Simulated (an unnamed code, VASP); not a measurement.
## W2N in two plane-wave programs

Aim: how closely do two programs agree when they are given the same cell, functional and k mesh? The cell is taken from a series of runs on this material, whose earlier steps may have relaxed, scaled, displaced or heated it; both programs get it as it stands.

Main program and level: unnamed code; plane waves, with VASP 6.6.1 beside it; PBE.

### Step 1. Set-up

The cell holds 3 atoms: 1 N and 2 W. Cell: a = 2.696 Å, b = 2.759 Å, c = 29.624 Å, α = 90.0°, β = 90.0°, γ = 119.3°. Vacuum lies along c.

### Step 2. VASP: zone-centre phonons, PBE

Second derivatives magnify differences that forces hide, and they need a tight electronic threshold.

Lines of VASP's logs that name or quote its potential files are left out.

Contents of INCAR:

```
SYSTEM = W2N
PREC = Accurate
ENCUT = 600
EDIFF = 1E-08
NELM = 120
ISMEAR = 1
SIGMA = 0.2
LREAL = .FALSE.
ALGO = Normal
GGA = PE
NBANDS = 14
LASPH = .TRUE.
LORBIT = 11
LWAVE = .FALSE.
LCHARG = .FALSE.
ISIF = 2
LDIPOL = .TRUE.
IDIPOL = 3
DIPOL = 0.5 0.5 0.338
LVHAR = .TRUE.
IBRION = 8
GGA_COMPAT = .FALSE.
NELMDL = -8
KPAR = 2
```

Contents of POSCAR:

```
W2N
1.0
    2.6962834156      0.0000000000      0.0000000000
   -1.3481417078      2.4072679729      0.0000000000
    0.0000000000      0.0000000000     29.6237063742
N W
1 2
Direct
    0.0000000000      0.0000000000      0.3375674831
    0.3304201584      0.6608403168      0.3875969496
    0.6695798416      0.3391596832      0.2875380166
```

Contents of KPOINTS:

```
Automatic mesh
0
Gamma
18 18 1
0 0 0
```

The projector-augmented-wave data sets are N and W (PBE family, release 64).

The run is started by

```console
mpirun -np 2 vasp_std
```

Numbers of over 12 decimals in the logs are rounded to 6 here.

Log:

```text
[banner, memory and clock lines left out]
running    2 mpi-ranks, on    1 nodes
 distrk:  each k-point on    1 cores,    2 groups
 distr:  one band on    1 cores,    1 groups

 POSCAR found type information on POSCAR N W
 POSCAR found :  2 types and       3 ions
 LDA part: xc-table for (Slater+PW92), standard interpolation
 POSCAR, INCAR and KPOINTS ok, starting setup
 FFT: planning ... GRIDC
 FFT: planning ... GRID_SOFT
 FFT: planning ... GRID
 WAVECAR not read
 entering main loop
       N       E                     dE             d eps       ncg     rms          rms(c)
DAV:   1     0.129397974399E+03    0.12940E+03   -0.60384E+03  2548   0.964E+02
DAV:   2    -0.179404572398E+02   -0.14734E+03   -0.13931E+03  4548   0.200E+02
DAV:   3    -0.344244812136E+02   -0.16484E+02   -0.16130E+02  3568   0.820E+01
DAV:   4    -0.349681082041E+02   -0.54363E+00   -0.53726E+00  3580   0.171E+01
DAV:   5    -0.349837035351E+02   -0.15595E-01   -0.15565E-01  3600   0.240E+00
DAV:   6    -0.349844336973E+02   -0.73016E-03   -0.72990E-03  3832   0.434E-01
DAV:   7    -0.349844481493E+02   -0.14452E-04   -0.14452E-04  3660   0.478E-02
DAV:   8    -0.349844483647E+02   -0.21532E-06   -0.21510E-06  3786   0.509E-03    0.335E+01
DAV:   9    -0.319554028955E+02    0.30290E+01   -0.14064E+01  3842   0.274E+01    0.135E+01
DAV:  10    -0.315980989213E+02    0.35730E+00   -0.25560E+00  3532   0.133E+01    0.784E+00
DAV:  11    -0.314750340980E+02    0.12306E+00   -0.57467E-01  3630   0.635E+00    0.112E+00
DAV:  12    -0.314666778690E+02    0.83562E-02   -0.42825E-02  3270   0.169E+00    0.638E-01
DAV:  13    -0.314659676679E+02    0.71020E-03   -0.36609E-03  3514   0.438E-01    0.851E-02
DAV:  14    -0.314658178079E+02    0.14986E-03   -0.32086E-04  3462   0.150E-01    0.488E-02
[...]
DAV:  22    -0.314659194068E+02   -0.57351E-05   -0.20238E-07  2830   0.125E-03    0.314E-04
DAV:  23    -0.314659228729E+02   -0.34661E-05   -0.10740E-07  2682   0.732E-04    0.183E-04
DAV:  24    -0.314659240773E+02   -0.12044E-05   -0.30962E-08  2568   0.548E-04    0.165E-04
DAV:  25    -0.314659245031E+02   -0.42578E-06   -0.63708E-09  2240   0.388E-04    0.101E-04
DAV:  26    -0.314659246492E+02   -0.14615E-06   -0.18738E-09  1962   0.179E-04    0.117E-04
DAV:  27    -0.314659246904E+02   -0.41188E-07   -0.50372E-10  1736   0.960E-05    0.144E-05
DAV:  28    -0.314659247086E+02   -0.18155E-07   -0.18541E-10  1562   0.562E-05    0.133E-05
DAV:  29    -0.314659247144E+02   -0.58244E-08   -0.27674E-11  1442   0.272E-05
   1 F= -.31465925E+02 E0= -.31466272E+02  d E =0.104251E-02
 Linear response reoptimize wavefunctions to high precision
DAV:   1    -0.314659247170E+02   -0.26089E-08   -0.38521E-12  2024   0.172E-05
DAV:   2    -0.314659247170E+02   -0.26375E-10    0.20905E-11  1454   0.715E-06
 Linear response DOF=           6
 Linear response progress:
  Degree of freedom:   1/  6
       N       E                     dE             d eps       ncg     rms          rms(c)
RMM:   1    -0.225680606611E+00   -0.22568E+00    0.16345E-01  5604   0.315E+00
RMM:   2    -0.224046911509E+00    0.16337E-02   -0.95747E-03  4102   0.666E-01    0.236E-01
RMM:   3    -0.225264507606E+00   -0.12176E-02   -0.11905E-03  4194   0.195E-01    0.129E-01
RMM:   4    -0.226925752801E+00   -0.16612E-02   -0.48785E-04  3892   0.145E-01    0.260E-02
RMM:   5    -0.226917169063E+00    0.85837E-05   -0.33440E-05  4591   0.383E-02    0.425E-03
RMM:   6    -0.226857872240E+00    0.59297E-04   -0.21636E-06  4432   0.846E-03    0.864E-04
RMM:   7    -0.226848303173E+00    0.95691E-05   -0.14596E-07  4657   0.183E-03    0.333E-04
RMM:   8    -0.226848022219E+00    0.28095E-06   -0.26545E-09  4717   0.481E-04    0.994E-05
RMM:   9    -0.226848308717E+00   -0.28650E-06    0.93877E-09  4757   0.165E-04    0.408E-05
RMM:  10    -0.226848268337E+00    0.40379E-07   -0.21095E-08  4866   0.608E-05    0.103E-05
RMM:  11    -0.226848230516E+00    0.37821E-07   -0.24777E-09  4708   0.318E-05    0.398E-06
RMM:  12    -0.226848286175E+00   -0.55659E-07   -0.22061E-10  4722   0.202E-05    0.830E-07
RMM:  13    -0.226848287460E+00   -0.12857E-08    0.17775E-08  4456   0.142E-05    0.355E-07
 first order change of Fermi-energy  -0.18831E-02
 force on displaced ion       1 direction 1 :  -6.053   0.000   0.000
 Linear response progress:
  Degree of freedom:   2/  6
       N       E                     dE             d eps       ncg     rms          rms(c)
RMM:   1    -0.225085166642E+00   -0.22509E+00    0.18147E-01  5728   0.317E+00
RMM:   2    -0.224445077220E+00    0.64009E-03   -0.93510E-03  4093   0.678E-01    0.242E-01
RMM:   3    -0.225616477231E+00   -0.11714E-02   -0.12388E-03  4183   0.201E-01    0.132E-01
RMM:   4    -0.227384696002E+00   -0.17682E-02   -0.59277E-04  3981   0.156E-01    0.608E-02
RMM:   5    -0.227278133242E+00    0.10656E-03   -0.10658E-04  4302   0.591E-02    0.287E-02
RMM:   6    -0.227194573384E+00    0.83560E-04   -0.12634E-05  4010   0.236E-02    0.275E-03
RMM:   7    -0.227147975955E+00    0.46597E-04   -0.15151E-06  4613   0.585E-03    0.847E-04
RMM:   8    -0.227145362268E+00    0.26137E-05   -0.56091E-08  4566   0.137E-03    0.262E-04
RMM:   9    -0.227145100495E+00    0.26177E-06    0.20064E-10  4831   0.384E-04    0.984E-05
RMM:  10    -0.227145478266E+00   -0.37777E-06   -0.90258E-08  4715   0.144E-04    0.280E-05
[...]
RMM:  11    -0.272571574230E+00   -0.72461E-05   -0.25837E-06  4667   0.220E-03    0.402E-04
RMM:  12    -0.272572188989E+00   -0.61476E-06   -0.12798E-06  4701   0.149E-03    0.253E-04
RMM:  13    -0.272569199795E+00    0.29892E-05    0.96330E-09  4692   0.109E-03    0.203E-04
RMM:  14    -0.272567083189E+00    0.21166E-05   -0.46480E-07  4601   0.505E-04    0.105E-04
RMM:  15    -0.272565498200E+00    0.15850E-05   -0.18597E-07  4610   0.375E-04    0.391E-05
RMM:  16    -0.272564840406E+00    0.65779E-06   -0.11483E-07  4541   0.157E-04    0.186E-05
RMM:  17    -0.272564475092E+00    0.36531E-06   -0.10354E-07  4538   0.109E-04    0.601E-06
RMM:  18    -0.272564496447E+00   -0.21355E-07   -0.35013E-08  4666   0.413E-05    0.651E-06
RMM:  19    -0.272564601856E+00   -0.10541E-06   -0.13234E-08  4293   0.389E-05    0.779E-06
RMM:  20    -0.272564809726E+00   -0.20787E-06   -0.97150E-09  4651   0.209E-05    0.532E-06
RMM:  21    -0.272564953274E+00   -0.14355E-06   -0.46219E-09  4179   0.164E-05    0.227E-06
RMM:  22    -0.272565023065E+00   -0.69791E-07   -0.10760E-08  4331   0.133E-05    0.469E-07
RMM:  23    -0.272565038078E+00   -0.15013E-07   -0.77362E-09  3938   0.942E-06    0.341E-07
RMM:  24    -0.272565040180E+00   -0.21014E-08   -0.80423E-09  3134   0.870E-06    0.118E-07
 first order change of Fermi-energy   0.38282E-02
 force on displaced ion       1 direction 3 :  -0.000   0.117 -12.815
 Linear response progress:
  Degree of freedom:   4/  6
       N       E                     dE             d eps       ncg     rms          rms(c)
RMM:   1    -0.109916661433E+00   -0.10992E+00   -0.98055E-02  7675   0.205E+00
RMM:   2    -0.107198426742E+00    0.27182E-02   -0.36436E-03  7043   0.408E-01    0.196E-01
RMM:   3    -0.106055982444E+00    0.11424E-02   -0.55915E-04  7420   0.133E-01    0.115E-01
RMM:   4    -0.105423979729E+00    0.63200E-03   -0.65838E-04  7393   0.157E-01    0.203E-02
RMM:   5    -0.105465747534E+00   -0.41768E-04   -0.46160E-05  8309   0.281E-02    0.263E-02
RMM:   6    -0.105428948210E+00    0.36799E-04   -0.15435E-05  7820   0.186E-02    0.181E-03
RMM:   7    -0.105428591830E+00    0.35638E-06   -0.12115E-06  8358   0.413E-03    0.816E-04
RMM:   8    -0.105427615891E+00    0.97594E-06   -0.78746E-08  8539   0.103E-03    0.381E-04
RMM:   9    -0.105426847035E+00    0.76886E-06   -0.20417E-08  8339   0.422E-04    0.724E-05
RMM:  10    -0.105426772581E+00    0.74454E-07    0.24646E-08  8879   0.134E-04    0.288E-05
RMM:  11    -0.105426752988E+00    0.19593E-07    0.99707E-09  8463   0.566E-05    0.810E-06
RMM:  12    -0.105426759324E+00   -0.63356E-08   -0.13139E-09  8981   0.231E-05    0.377E-06
 first order change of Fermi-energy   0.29527E-03
 force on displaced ion       2 direction 1 :  -4.417   0.012  -0.003
 Linear response progress:
  Degree of freedom:   5/  6
       N       E                     dE             d eps       ncg     rms          rms(c)
RMM:   1    -0.109538851839E+00   -0.10954E+00   -0.96953E-02  4289   0.203E+00
RMM:   2    -0.106856673686E+00    0.26822E-02   -0.38393E-03  3913   0.413E-01    0.193E-01
RMM:   3    -0.105797049014E+00    0.10596E-02   -0.55190E-04  4141   0.130E-01    0.114E-01
RMM:   4    -0.105297030475E+00    0.50002E-03   -0.64090E-04  4202   0.152E-01    0.485E-02
RMM:   5    -0.105196895205E+00    0.10014E-03   -0.66976E-05  4398   0.399E-02    0.192E-02
RMM:   6    -0.105196715512E+00    0.17969E-06   -0.75093E-06  4367   0.134E-02    0.255E-03
RMM:   7    -0.105197229214E+00   -0.51370E-06   -0.81022E-07  4746   0.399E-03    0.779E-04
RMM:   8    -0.105196848500E+00    0.38071E-06   -0.56690E-08  4658   0.974E-04    0.453E-04
RMM:   9    -0.105195968398E+00    0.88010E-06    0.25829E-09  4585   0.514E-04    0.667E-05
RMM:  10    -0.105195851663E+00    0.11673E-06    0.31742E-09  4900   0.146E-04    0.290E-05
RMM:  11    -0.105195804882E+00    0.46781E-07    0.47024E-09  4676   0.622E-05    0.832E-06
RMM:  12    -0.105195809760E+00   -0.48785E-08   -0.58671E-09  4891   0.275E-05    0.377E-06
 first order change of Fermi-energy   0.68278E-01
 force on displaced ion       2 direction 2 :  -0.000  -3.849   0.315
 Linear response progress:
  Degree of freedom:   6/  6
       N       E                     dE             d eps       ncg     rms          rms(c)
RMM:   1    -0.193566222001E+00   -0.19357E+00    0.19728E-02  6848   0.298E+00
RMM:   2    -0.187196511345E+00    0.63697E-02   -0.17441E-02  4121   0.111E+00    0.872E-01
RMM:   3    -0.551763391426E+00   -0.36457E+00   -0.30598E-01  5566   0.227E+00    0.277E+00
RMM:   4    -0.151413972008E+00    0.40035E+00   -0.14905E-01  4979   0.168E+00    0.316E-01
RMM:   5    -0.151194756246E+00    0.21922E-03   -0.38421E-03  4527   0.308E-01    0.768E-02
RMM:   6    -0.151417411072E+00   -0.22265E-03   -0.18278E-04  4437   0.714E-02    0.276E-02
RMM:   7    -0.151519472024E+00   -0.10206E-03   -0.20037E-05  4500   0.268E-02    0.128E-02
RMM:   8    -0.151577636807E+00   -0.58165E-04   -0.39656E-06  4679   0.106E-02    0.456E-03
RMM:   9    -0.151619735000E+00   -0.42098E-04    0.12830E-06  4750   0.498E-03    0.258E-03
RMM:  10    -0.151673438751E+00   -0.53704E-04    0.18417E-06  4513   0.475E-03    0.106E-03
RMM:  11    -0.151680974642E+00   -0.75359E-05    0.86323E-08  4699   0.251E-03    0.548E-04
RMM:  12    -0.151696615433E+00   -0.15641E-04    0.11395E-06  4600   0.228E-03    0.304E-04
RMM:  13    -0.151694962864E+00    0.16526E-05   -0.52056E-07  4657   0.114E-03    0.161E-04
RMM:  14    -0.151692322429E+00    0.26404E-05    0.62133E-07  4678   0.952E-04    0.808E-05
[...]
RMM:  18    -0.151688861453E+00    0.86281E-07    0.97432E-08  4501   0.835E-05    0.970E-06
RMM:  19    -0.151688942112E+00   -0.80659E-07    0.53369E-08  4612   0.458E-05    0.776E-06
RMM:  20    -0.151689040735E+00   -0.98623E-07    0.13949E-08  4472   0.223E-05    0.641E-06
RMM:  21    -0.151689333533E+00   -0.29280E-06   -0.14224E-09  4441   0.228E-05    0.354E-06
RMM:  22    -0.151689465679E+00   -0.13215E-06    0.31928E-09  4371   0.149E-05    0.207E-06
RMM:  23    -0.151689561050E+00   -0.95370E-07   -0.12444E-09  4309   0.133E-05    0.472E-07
RMM:  24    -0.151689584737E+00   -0.23688E-07   -0.10626E-09  3853   0.109E-05    0.292E-07
RMM:  25    -0.151689575614E+00    0.91235E-08    0.62871E-10  2662   0.102E-05    0.113E-07
 first order change of Fermi-energy  -0.29055E+00
 force on displaced ion       2 direction 3 :  -0.000   0.354 -14.818
 Linear response finished
```

Parts of OUTCAR (step 2):

```text
ion  position               nearest neighbor table
   1  0.000  0.000  0.338-   3 2.16   2 2.16   3 2.16   2 2.16   3 2.17   2 2.17
   2  0.330  0.661  0.388-   1 2.16   1 2.16   1 2.17   3 3.35   3 3.35   3 3.38
   3  0.670  0.339  0.288-   1 2.16   1 2.16   1 2.17   2 3.35   2 3.35   2 3.38

  LATTYP: Found a base centered orthorhombic cell.
 ALAT       =     2.6962834156
 B/A-ratio  =     1.7856193892
 C/A-ratio  =    10.9868666635

 Subroutine GETGRP returns: Found  4 space group operations
 (whereof  2 operations were pure point group operations)

The static configuration has the point symmetry C_1h.
 The point group associated with its full space group is C_2h.

 Found     91 irreducible k-points:

   k-points           NKPTS =     91   k-points in BZ     NKDIM =     91   number of bands    NBANDS=     14

   dimension x,y,z NGX =    24 NGY =   24 NGZ =  240
   dimension x,y,z NGXF=    48 NGYF=   48 NGZF=  480

   ENCUT  =  600.0 eV  44.10 Ry    6.64 a.u.   5.39  5.51 59.17*2*pi/ulx,y,z

   NELECT =      17.0000    total number of electrons

 k-points in reciprocal lattice and weights: Automatic mesh
   0.00000000  0.00000000  0.00000000       0.003
   0.05555556 -0.00000000  0.00000000       0.012
   0.11111111 -0.00000000  0.00000000       0.012
   0.16666667 -0.00000000  0.00000000       0.012
   0.22222222 -0.00000000  0.00000000       0.012
   0.27777778 -0.00000000  0.00000000       0.012
   0.33333333 -0.00000000  0.00000000       0.012
   0.38888889 -0.00000000  0.00000000       0.012
   0.44444444 -0.00000000  0.00000000       0.012
[...]
0.11111111  0.44444444  0.00000000       0.006
   0.00000000  0.50000000  0.00000000       0.003

 dipolmoment           0.000000      0.000000     -0.000000 electrons x Angstroem

 average (electrostatic) potential at core
       1 -73.1377       2 -48.8211       3 -48.8211

  Total        2.9339852      0.7768133     -0.0436293      0.0000000     -0.0049260      0.0000000
  in kB       24.4477632      6.4728847     -0.3635464      0.0000000     -0.0410465      0.0000000
  external PRESSURE =      10.1857005 kB  Pullay stress =       0.0000000 kB

  energy-cutoff  :      600.00
  volume of cell :      192.28
      direct lattice vectors                 reciprocal lattice vectors
     2.696283416  0.000000000  0.000000000     0.370880893  0.207704338  0.000000000
    -1.348141708  2.407267973  0.000000000     0.000000000  0.415408675  0.000000000
     0.000000000  0.000000000 29.623706374     0.000000000  0.000000000  0.033756748

 POSITION                                       TOTAL-FORCE (eV/Angst)
 -----------------------------------------------------------------------------------
      0.00000      0.00000     10.00000         0.000000      0.000000      0.000000
      0.00000      1.59082     11.48206        -0.000000     -0.001629     -0.002912
      1.34814      0.81645      8.51794         0.000000      0.001629      0.002912
 -----------------------------------------------------------------------------------
    total drift:                               -0.000000     -0.000000     -0.000003

 Eigenvectors and eigenvalues of the dynamical matrix
 ----------------------------------------------------

   1 f  =   15.550158 THz    97.704525 2PiTHz  518.697442 cm-1    64.310258 meV
             X         Y         Z           dx          dy          dz
      0.000000  0.000000 10.000000     0.000000   -0.017338    0.962040
      0.000000  1.590820 11.482058     0.000000    0.002262   -0.192571
      1.348142  0.816448  8.517942    -0.000000    0.002262   -0.192571

   2 f  =   10.472977 THz    65.803655 2PiTHz  349.340907 cm-1    43.312733 meV
             X         Y         Z           dx          dy          dz
      0.000000  0.000000 10.000000    -0.981507   -0.000000   -0.000000
      0.000000  1.590820 11.482058     0.135360    0.000000    0.000000
      1.348142  0.816448  8.517942     0.135360    0.000000   -0.000000

   3 f  =   10.013744 THz    62.918212 2PiTHz  334.022559 cm-1    41.413501 meV
             X         Y         Z           dx          dy          dz
      0.000000  0.000000 10.000000     0.000000   -0.981433   -0.017023
      0.000000  1.590820 11.482058    -0.000000    0.135053    0.003247
      1.348142  0.816448  8.517942     0.000000    0.135053    0.003247

   4 f  =    4.801094 THz    30.166164 2PiTHz  160.147263 cm-1    19.855721 meV
             X         Y         Z           dx          dy          dz
      0.000000  0.000000 10.000000     0.000000   -0.000000   -0.000000
      0.000000  1.590820 11.482058    -0.000000   -0.032723    0.706349
      1.348142  0.816448  8.517942     0.000000    0.032723   -0.706349

   5 f  =    2.779080 THz    17.461476 2PiTHz   92.700137 cm-1    11.493347 meV
             X         Y         Z           dx          dy          dz
      0.000000  0.000000 10.000000    -0.000000   -0.000000   -0.000000
      0.000000  1.590820 11.482058     0.707107    0.000000   -0.000000
      1.348142  0.816448  8.517942    -0.707107   -0.000000   -0.000000

   6 f  =    2.557110 THz    16.066798 2PiTHz   85.296017 cm-1    10.575354 meV
             X         Y         Z           dx          dy          dz
      0.000000  0.000000 10.000000     0.000000    0.000000    0.000000
      0.000000  1.590820 11.482058     0.000000   -0.706349   -0.032723
      1.348142  0.816448  8.517942    -0.000000    0.706349    0.032723

   7 f/i=    0.001007 THz     0.006326 2PiTHz    0.033586 cm-1     0.004164 meV
             X         Y         Z           dx          dy          dz
      0.000000  0.000000 10.000000     0.191427   -0.000000    0.000000
      0.000000  1.590820 11.482058     0.694030   -0.000000    0.000000
      1.348142  0.816448  8.517942     0.694030   -0.000000    0.000000

   8 f/i=    0.005110 THz     0.032107 2PiTHz    0.170453 cm-1     0.021133 meV
             X         Y         Z           dx          dy          dz
      0.000000  0.000000 10.000000    -0.000000   -0.191020    0.000416
      0.000000  1.590820 11.482058    -0.000000   -0.694085    0.001488
      1.348142  0.816448  8.517942    -0.000000   -0.694085    0.001488

   9 f/i=    1.295888 THz     8.142303 2PiTHz   43.226163 cm-1     5.359359 meV
             X         Y         Z           dx          dy          dz
      0.000000  0.000000 10.000000     0.000000   -0.000194   -0.272375
      0.000000  1.590820 11.482058     0.000000   -0.001513   -0.680370
      1.348142  0.816448  8.517942     0.000000   -0.001513   -0.680370

 ELASTIC MODULI CONTR FROM IONIC RELAXATION (kBar)
 Direction    XX          YY          ZZ          XY          YZ          ZX
 --------------------------------------------------------------------------------
 XX        -195.3284   -182.1635   -338.0726     -0.0000     41.8189      0.0000
 YY        -182.1635   -249.6194   -378.0413     -0.0000    -25.8710      0.0000
 ZZ        -338.0726   -378.0413   -634.5240     -0.0000     21.3227      0.0000
 XY          -0.0000     -0.0000     -0.0000     -0.6668     -0.0000      9.8762
 YZ          41.8189    -25.8710     21.3227     -0.0000    -61.7325      0.0000
 ZX           0.0000      0.0000      0.0000      9.8762      0.0000   -146.2753
 --------------------------------------------------------------------------------

 vacuum level on the upper side and lower side of the slab         2.704         2.704
```

This run has no spin polarisation, so a moment on W, if there is one, isn't seen. Its electron count is odd, so without a moment it is a metal by construction. Energies printed during the response cycles are not total energies of the cell. The data set W keeps the semicore shell frozen, which is cheaper and a little less accurate.

### Rerun: the dipole correction in a response run

The input of VASP's phonon run in step 2 combines linear response (IBRION = 8) with the dipole correction (LDIPOL). VASP doesn't warn of that, but in this version the combination can spoil the modes that move atoms along the normal. The modes show it: a free slab can be moved in any direction at no cost, so three of them must be zero, yet only two lie within 10 cm⁻¹ of zero.

The rerun leaves the dipole correction out. Changes to INCAR:

```diff
-LDIPOL = .TRUE.
-IDIPOL = 3
-DIPOL = 0.5 0.5 0.338
-LVHAR = .TRUE.
-KPAR = 2
+KPAR = 4
```

KPAR shares the k points among the ranks. Before and after:

| run | LDIPOL |
| --- | --- |
| first run | on |
| rerun | off |
| finite displacements | on |

The modes in cm⁻¹, with imaginary ones negative and each column sorted, so that a row need not be the same vibration throughout:

| no. | first run | rerun | finite displacements |
| --- | --- | --- | --- |
| 1 | -43.2 | -0.2 | -0.1 |
| 2 | -0.2 | 0.0 | 0.0 |
| 3 | 0.0 | 0.0 | 0.0 |
| 4 | 85.3 | 85.3 | 85.2 |
| 5 | 92.7 | 92.7 | 92.7 |
| 6 | 160.1 | 160.1 | 160.1 |
| 7 | 334.0 | 334.0 | 333.9 |
| 8 | 349.3 | 349.3 | 349.3 |
| 9 | 518.7 | 572.7 | 573.1 |

Finite displacements (IBRION = 6) are an independent check, and do work with the dipole correction. Row by row, the rerun and that check differ by at most 0.4 cm⁻¹. The first run was on 2 MPI ranks of Intel Xeon 6975P-C (Granite Rapids), shared host. The new runs used another build of VASP 6.6.1, on 4 MPI ranks of AMD EPYC (Zen 4) in a virtual machine, shared host.

Row by row, the first run and the rerun differ most at no. 1 (-43.2 against -0.2 cm⁻¹) and no. 9 (518.7 against 572.7 cm⁻¹). These values supersede the first ones. Other numbers and conclusions above still rest on the first settings, and may be off too.

(Continued in part 2 of 2.)

[Lines on the potential files, build, host, timing and source positions are cut from VASP's logs without a mark.]

[Logs are printed without paths, hosts, clocks, repeated set-up lines and the standing remarks that a program may print on its own settings, such as how far it seeks lower states.]

[Hosts, paths, dates, database ids (printed as entryN), source tags and the programs' standing remarks are cut or masked in the printed files.]

[VASP runs that did not converge can be left out without a line of their own.]
